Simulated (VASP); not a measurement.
# W4O: core-level shifts, part 3 of 4

Aim: how the core levels of W4O differ from atom to atom, with and without the screening of the hole.

VASP 6.6.1, plane waves and PAW; the level of theory is named at each step.

So far. Step 2 (Relaxation): The forces on the free atoms are under 0.05 eV/Å, while the fixed ones keep up to 1.1 eV/Å.

**3. Initial state**

Level of this step: PBEsol, no spin polarisation; plane waves and PAW (O, W) (VASP).

The cell without a hole gives, with ICORELEVEL = 1, the Kohn-Sham core levels of the initial state.

INCAR reads:

```
SYSTEM = W4O
PREC = Normal
ENCUT = 400
EDIFF = 1E-05
NELM = 120
ISMEAR = 0
SIGMA = 0.1
LREAL = Auto
ALGO = Fast
GGA = PS
NBANDS = 80
LORBIT = 11
LWAVE = .FALSE.
LCHARG = .FALSE.
KPAR = 2
NCORE = 4
ICORELEVEL = 1
ISIF = 0
LVHAR = .TRUE.
```

POSCAR reads:

```
W4O
1.0
    6.3400000000      0.0000000000      0.0000000000
    3.1700000000      4.4830569927      0.0000000000
    0.0000000000      0.0000000000     23.6745854891
O W
4 16
Direct
    0.0016247969      0.0002061742      0.6744399631
    0.5016521198      0.4996595094      0.6744393656
    0.0014401513      0.5002590884      0.6744458161
    0.5018025476      0.9997414209      0.6744412928
    0.0000258554      0.0002144580      0.6020862215
    0.5008116108      0.9998299673      0.6020857231
    0.9999406487      0.5002602099      0.6020943432
    0.5007382678      0.4998125343      0.6020839275
    0.7499642578      0.4999772884      0.5031441997
    0.2499563781      0.4999739954      0.5032671446
    0.7500128465      0.9999830614      0.5031341417
    0.2499902008      0.9999857928      0.5032699409
    0.0000000000      0.0000000000      0.4114762010
    0.5000000000      0.0000000000      0.4114762010
    0.0000000000      0.5000000000      0.4114762010
    0.5000000000      0.5000000000      0.4114762010
    0.7500000000      0.5000000000      0.3167954090
    0.2500000000      0.5000000000      0.3167954090
    0.7500000000      0.0000000000      0.3167954090
    0.2500000000      0.0000000000      0.3167954090
```

KPOINTS reads:

```
Automatic mesh
0
Gamma
4 5 1
0 0 0
```

Potentials, in the order of the species: O and W (PBE family, release 64).

On the command line:

```bash
> mpirun -np 8 vasp_std
```

Log:

```text
[banner, memory and clock lines left out]
running    8 mpi-ranks, on    1 nodes
 distrk:  each k-point on    4 cores,    2 groups
 distr:  one band on    4 cores,    1 groups

 POSCAR found type information on POSCAR O W
 POSCAR found :  2 types and      20 ions
 [... a notice as in an earlier step ...]

 LDA part: xc-table for (Slater+PW92), standard interpolation
|                                                                             |
|           W    W    AA    RRRRR   N    N  II  N    N   GGGG   !!!           |
|           W    W   A  A   R    R  NN   N  II  NN   N  G    G  !!!           |
|           W    W  A    A  R    R  N N  N  II  N N  N  G       !!!           |
|           W WW W  AAAAAA  RRRRR   N  N N  II  N  N N  G  GGG   !            |
|           WW  WW  A    A  R   R   N   NN  II  N   NN  G    G                |
|           W    W  A    A  R    R  N    N  II  N    N   GGGG   !!!           |
|                                                                             |
|     Your reciprocal lattice and k-lattice belong to different lattice       |
|     classes:                                                                |
|                                                                             |
|        The reciprocal lattice is base centered orthorhombic,                |
|        whereas your k-lattice is simple monoclinic.                         |
|                                                                             |
|     Results are often still useful ...                                      |
|                                                                             |

 POSCAR, INCAR and KPOINTS ok, starting setup
 FFT: planning ... GRIDC
 FFT: planning ... GRID_SOFT
 FFT: planning ... GRID
 WAVECAR not read
 entering main loop
       N       E                     dE             d eps       ncg     rms          rms(c)
DAV:   1     0.638593756830E+03    0.63859E+03   -0.42347E+04  1768   0.101E+03
DAV:   2    -0.162702166950E+03   -0.80130E+03   -0.76125E+03  2432   0.272E+02
DAV:   3    -0.253622218975E+03   -0.90920E+02   -0.88106E+02  2096   0.908E+01
DAV:   4    -0.259222503580E+03   -0.56003E+01   -0.55191E+01  2752   0.193E+01
DAV:   5    -0.259359917510E+03   -0.13741E+00   -0.13697E+00  2520   0.334E+00    0.947E+01
RMM:   6    -0.261666937427E+03   -0.23070E+01   -0.75690E+01  2298   0.200E+01    0.476E+01
RMM:   7    -0.448042815039E+03   -0.18638E+03   -0.44910E+02  3251   0.488E+01    0.530E+01
RMM:   8    -0.278988555456E+03    0.16905E+03   -0.71282E+01  2232   0.213E+01    0.396E+01
RMM:   9    -0.255221412631E+03    0.23767E+02   -0.43727E+01  2111   0.166E+01    0.253E+01
RMM:  10    -0.243736926733E+03    0.11484E+02   -0.18792E+01  2045   0.116E+01    0.129E+01
RMM:  11    -0.241501030151E+03    0.22359E+01   -0.10104E+01  2529   0.628E+00    0.875E+00
RMM:  12    -0.241998045602E+03   -0.49702E+00   -0.85213E-01  2621   0.228E+00    0.935E+00
RMM:  13    -0.241864689773E+03    0.13336E+00   -0.39290E-01  2707   0.110E+00    0.936E+00
RMM:  14    -0.240729263862E+03    0.11354E+01   -0.51583E-01  2625   0.121E+00    0.811E+00
RMM:  15    -0.239658190166E+03    0.10711E+01   -0.64202E+00  3392   0.431E+00    0.546E+00
RMM:  16    -0.239475914835E+03    0.18228E+00   -0.30242E-01  2471   0.122E+00    0.465E+00
RMM:  17    -0.239417391260E+03    0.58524E-01   -0.17224E-01  2496   0.886E-01    0.282E+00
RMM:  18    -0.239419395647E+03   -0.20044E-02   -0.21993E-01  2623   0.887E-01    0.150E+00
RMM:  19    -0.239401694996E+03    0.17701E-01   -0.23592E-02  2249   0.441E-01    0.979E-01
RMM:  20    -0.239400902715E+03    0.79228E-03   -0.15933E-02  2594   0.246E-01    0.772E-01
RMM:  21    -0.239398888073E+03    0.20146E-02   -0.52258E-03  2739   0.146E-01    0.431E-01
RMM:  22    -0.239398291891E+03    0.59618E-03   -0.17243E-03  2713   0.828E-02    0.271E-01
RMM:  23    -0.239397648713E+03    0.64318E-03   -0.18793E-03  2597   0.788E-02    0.995E-02
RMM:  24    -0.239397599545E+03    0.49169E-04   -0.10403E-03  2674   0.589E-02    0.434E-02
RMM:  25    -0.239397974889E+03   -0.37534E-03   -0.37767E-04  2578   0.362E-02    0.450E-02
RMM:  26    -0.239398197696E+03   -0.22281E-03   -0.97042E-05  2077   0.242E-02    0.239E-02
RMM:  27    -0.239398288845E+03   -0.91149E-04   -0.20309E-05  1472   0.123E-02    0.199E-02
RMM:  28    -0.239398408258E+03   -0.11941E-03   -0.15147E-05  1335   0.102E-02    0.128E-02
RMM:  29    -0.239398527391E+03   -0.11913E-03   -0.14071E-05  1350   0.944E-03    0.114E-02
RMM:  30    -0.239398562633E+03   -0.35242E-04   -0.10392E-05  1260   0.881E-03    0.527E-03
RMM:  31    -0.239398576339E+03   -0.13706E-04   -0.24353E-06  1146   0.597E-03    0.639E-03
RMM:  32    -0.239398599562E+03   -0.23224E-04   -0.11267E-05  1201   0.759E-03    0.870E-03
RMM:  33    -0.239398607367E+03   -0.78048E-05   -0.18122E-06  1106   0.565E-03
   1 F= -.23939861E+03 E0= -.23936321E+03  d E =-.708010E-01
```

Run time: 87 s. Hardware: 8 MPI ranks of AMD EPYC 7R43, shared host; peak memory 1.6 GiB.

OUTCAR, selected parts (step 3):

```text
The static configuration has the point symmetry C_1 .

 Found     11 irreducible k-points:

   k-points           NKPTS =     11   k-points in BZ     NKDIM =     11   number of bands    NBANDS=     80

   NELECT =     120.0000    total number of electrons

 the core state eigenenergies are
   1-  1s   -507.4074
   2-  1s   -507.4072
   3-  1s   -507.4072
   4-  1s   -507.4073
   5-  1s -69463.2869  2s -11984.1299  2p -10477.7177  3s  -2756.8935  3p  -2311.0055
       3d  -1798.9601  4s   -565.4390  4p   -419.2299  4d   -234.1159  4f    -29.0311
       5s    -74.8045  5p    -39.0685
   6-  1s -69463.2871  2s -11984.1301  2p -10477.7178  3s  -2756.8936  3p  -2311.0057
       3d  -1798.9602  4s   -565.4391  4p   -419.2300  4d   -234.1160  4f    -29.0312
       5s    -74.8045  5p    -39.0685
   7-  1s -69463.2869  2s -11984.1299  2p -10477.7177  3s  -2756.8935  3p  -2311.0055
       3d  -1798.9601  4s   -565.4390  4p   -419.2299  4d   -234.1159  4f    -29.0311
       5s    -74.8045  5p    -39.0686
   8-  1s -69463.2869  2s -11984.1300  2p -10477.7177  3s  -2756.8935  3p  -2311.0056
       3d  -1798.9601  4s   -565.4391  4p   -419.2300  4d   -234.1159  4f    -29.0312
       5s    -74.8045  5p    -39.0685
   9-  1s -69463.2135  2s -11984.0188  2p -10477.6100  3s  -2756.7480  3p  -2310.8600
       3d  -1798.8180  4s   -565.2408  4p   -419.0259  4d   -233.9046  4f    -28.7973
       5s    -74.4675  5p    -38.6717
  10-  1s -69463.2179  2s -11984.0230  2p -10477.6142  3s  -2756.7518  3p  -2310.8638
       3d  -1798.8218  4s   -565.2439  4p   -419.0290  4d   -233.9076  4f    -28.8001
       5s    -74.4691  5p    -38.6727
  11-  1s -69463.2132  2s -11984.0186  2p -10477.6097  3s  -2756.7478  3p  -2310.8598
       3d  -1798.8178  4s   -565.2406  4p   -419.0257  4d   -233.9044  4f    -28.7972
       5s    -74.4674  5p    -38.6716
  12-  1s -69463.2179  2s -11984.0230  2p -10477.6142  3s  -2756.7518  3p  -2310.8638
       3d  -1798.8218  4s   -565.2439  4p   -419.0290  4d   -233.9076  4f    -28.8001
       5s    -74.4691  5p    -38.6726
  13-  1s -69463.4976  2s -11984.3080  2p -10477.8990  3s  -2757.0326  3p  -2311.1446
       3d  -1799.1036  4s   -565.5185  4p   -419.3030  4d   -234.1811  4f    -29.0714
       5s    -74.7285  5p    -38.9246
  14-  1s -69463.4978  2s -11984.3081  2p -10477.8991  3s  -2757.0327  3p  -2311.1447
       3d  -1799.1037  4s   -565.5186  4p   -419.3031  4d   -234.1812  4f    -29.0714
       5s    -74.7285  5p    -38.9246
  15-  1s -69463.4978  2s -11984.3081  2p -10477.8991  3s  -2757.0327  3p  -2311.1447
       3d  -1799.1037  4s   -565.5186  4p   -419.3031  4d   -234.1812  4f    -29.0714
       5s    -74.7285  5p    -38.9246
  16-  1s -69463.4978  2s -11984.3081  2p -10477.8991  3s  -2757.0327  3p  -2311.1447
       3d  -1799.1038  4s   -565.5186  4p   -419.3031  4d   -234.1812  4f    -29.0715
[...]
3d  -1799.2102  4s   -565.5697  4p   -419.3485  4d   -234.2192  4f    -29.0866
       5s    -74.6392  5p    -38.7767

 E-fermi :  -0.6763

 k-point     1 :       0.0000    0.0000    0.0000
  band No.  band energies     occupation
    ...
     53      -1.2639      2.00000
     54      -1.2198      2.00000
     55      -1.2021      2.00000
     56      -1.0431      2.00000
     57      -1.0418      2.00000
     58      -0.0482      0.00000
     59       0.0734      0.00000
     60       0.4331      0.00000
     61       0.4339      0.00000
     62       0.6230      0.00000
    ...

 k-point     2 :       0.2500   -0.0000    0.0000
  band No.  band energies     occupation
    ...
     55      -1.5633      2.00000
     56      -1.2386      2.00000
     57      -1.1266      2.00000
     58      -0.8994      1.99839
     59      -0.8405      1.97974
     60      -0.4522      0.00152
     61      -0.3647      0.00001
     62      -0.0071      0.00000
     63       0.0015      0.00000
     64       0.4920      0.00000
    ...

 POSITION                                       TOTAL-FORCE (eV/Angst)
 -----------------------------------------------------------------------------------
      0.01095      0.00092     15.96709         0.006151     -0.006079      0.049314
      4.76440      2.24000     15.96707        -0.005124      0.007063      0.049328
      1.59495      2.24269     15.96723         0.008038     -0.006810      0.051262
      6.35061      4.48190     15.96712        -0.010156      0.005529      0.048549
      0.00084      0.00096     14.25414        -0.002693     -0.007748     -0.009673
      6.34461      4.48229     14.25413        -0.010266      0.007960     -0.008109
      7.92545      2.24270     14.25433         0.001735     -0.010759     -0.011141
      4.75909      2.24069     14.25409        -0.004692      0.008618     -0.008062
      6.33970      2.24143     11.91173         0.006044      0.001381      0.022374
      3.16964      2.24141     11.91464         0.007973      0.002241      0.013024
      7.92503      4.48298     11.91149         0.001715      0.000351      0.024767
      4.75489      4.48299     11.91471         0.004323      0.000131      0.009383
      0.00000      0.00000      9.74153         0.003176     -0.008420     -1.066981
      3.17000      0.00000      9.74153        -0.003154      0.007510     -1.066579
      1.58500      2.24153      9.74153         0.002464     -0.008849     -1.066739
      4.75500      2.24153      9.74153        -0.002902      0.008006     -1.066633
      6.34000      2.24153      7.50000        -0.000695     -0.000014      1.010099
      3.17000      2.24153      7.50000        -0.000726     -0.000039      1.007964
      4.75500      0.00000      7.50000        -0.000620     -0.000017      1.009988
      1.58500      0.00000      7.50000        -0.000590     -0.000056      1.007865
 -----------------------------------------------------------------------------------
    total drift:                                0.004501      0.001102      0.174426

  FREE ENERGIE OF THE ION-ELECTRON SYSTEM (eV)
  ---------------------------------------------------
  free  energy   TOTEN  =      -239.3986073670 eV

  energy  without entropy=     -239.3278063634  energy(sigma->0) =     -239.36320687

 total charge
# of ion       s       p       d       tot
------------------------------------------
    1        1.635   3.302   0.000   4.936
    2        1.635   3.302   0.000   4.936
    3        1.635   3.302   0.000   4.936
    4        1.635   3.302   0.000   4.936
    5        0.728   0.780   4.430   5.938
    6        0.728   0.780   4.430   5.938
    7        0.728   0.780   4.430   5.938
    8        0.728   0.780   4.430   5.938
    9        0.671   0.686   4.213   5.569
   10        0.670   0.686   4.211   5.567
   11        0.671   0.686   4.213   5.569
   12        0.670   0.685   4.211   5.567
   13        0.674   0.714   4.204   5.592
   14        0.674   0.714   4.204   5.592
   15        0.674   0.714   4.204   5.592
   16        0.674   0.714   4.204   5.592
   17        0.666   0.526   4.035   5.227
   18        0.666   0.526   4.035   5.227
   19        0.666   0.526   4.035   5.227
   20        0.666   0.526   4.035   5.227
--------------------------------------------------
tot         17.491  24.033  67.524 109.048

[... 5 parts as in an earlier step ...]

[... 6 further parts left out ...]
```

These are scalar-relativistic Kohn-Sham levels of the ground state, with no core hole, so they are not binding energies.

This step gave:

| Quantity | Value |
| --- | --- |
| free energy (TOTEN) | -239.3986 eV |
| energy at zero smearing | -239.3632 eV |
| Fermi energy | -0.6763 eV |

The two shallowest core shells; atoms whose shallowest level rounds to another's at 0.01 eV are left out. Core levels, by row:

| atom | shell | level below the Fermi level (eV) |
| --- | --- | --- |
| O1 | 1s | 506.7 |
| W5 | 5p | 38.39 |
| W5 | 4f | 28.35 |
| W9 | 5p | 38 |
| W9 | 4f | 28.12 |
| W13 | 5p | 38.25 |
| W13 | 4f | 28.4 |
| W17 | 5p | 38.1 |
| W17 | 4f | 28.41 |

**A fault in the set-up: LASPH was left off**

The input of the run in step 3 doesn't set LASPH, which is off by default. Inside the PAW spheres, exchange and correlation then miss part of what the density's non-spherical shape contributes. That usually matters most for d and f shells, such as those of W, and VASP doesn't warn of it.

The rerun turns LASPH on. Its thresholds are tighter too, and the first input is also run with tightened thresholds, to tell their effect from the setting's. Changes to INCAR:

```diff
-EDIFF = 1E-05
+EDIFF = 1E-08
-NELM = 120
+NELM = 300
+LASPH = .TRUE.
```

Started by `mpirun -np 8 vasp_std`, it ends with:

```text
RMM:  42    -0.239472708950E+03   -0.21635E-07   -0.99200E-10  1012   0.112E-04    0.481E-05
RMM:  43    -0.239472708960E+03   -0.10010E-07   -0.52497E-10   813   0.865E-05    0.399E-05
RMM:  44    -0.239472708965E+03   -0.49076E-08   -0.72645E-10   853   0.895E-05
   1 F= -.23947271E+03 E0= -.23943724E+03  d E =-.709345E-01
```

Before and after:

| run | LASPH | largest force (eV/Å) | wall time |
| --- | --- | --- | --- |
| first run | off | 1.067 | 87 s |
| tighter thresholds | off | 1.067 | 1.7 min |
| rerun | on | 1.065 | 1.9 min |

The first run was on 8 MPI ranks of AMD EPYC 7R43 (Zen 3), shared host. The new runs used another build of VASP 6.6.1, on 8 MPI ranks of AMD EPYC (Zen 3) in a virtual machine, shared host.

Single force components change by up to 0.041 eV/Å. The new values replace the first ones. The other numbers above are still those of the first settings.

(Continued in part 4 of 4.)

[Lines on the potential files, build, host, timing and source positions are cut from VASP's logs without a mark.]

[Logs are printed without paths, hosts, clocks, repeated set-up lines and the standing remarks that a program may print on its own settings, such as how far it seeks lower states.]

[Hosts, paths, dates, database ids (printed as entryN), source tags and the programs' standing remarks are cut or masked in the printed files.]
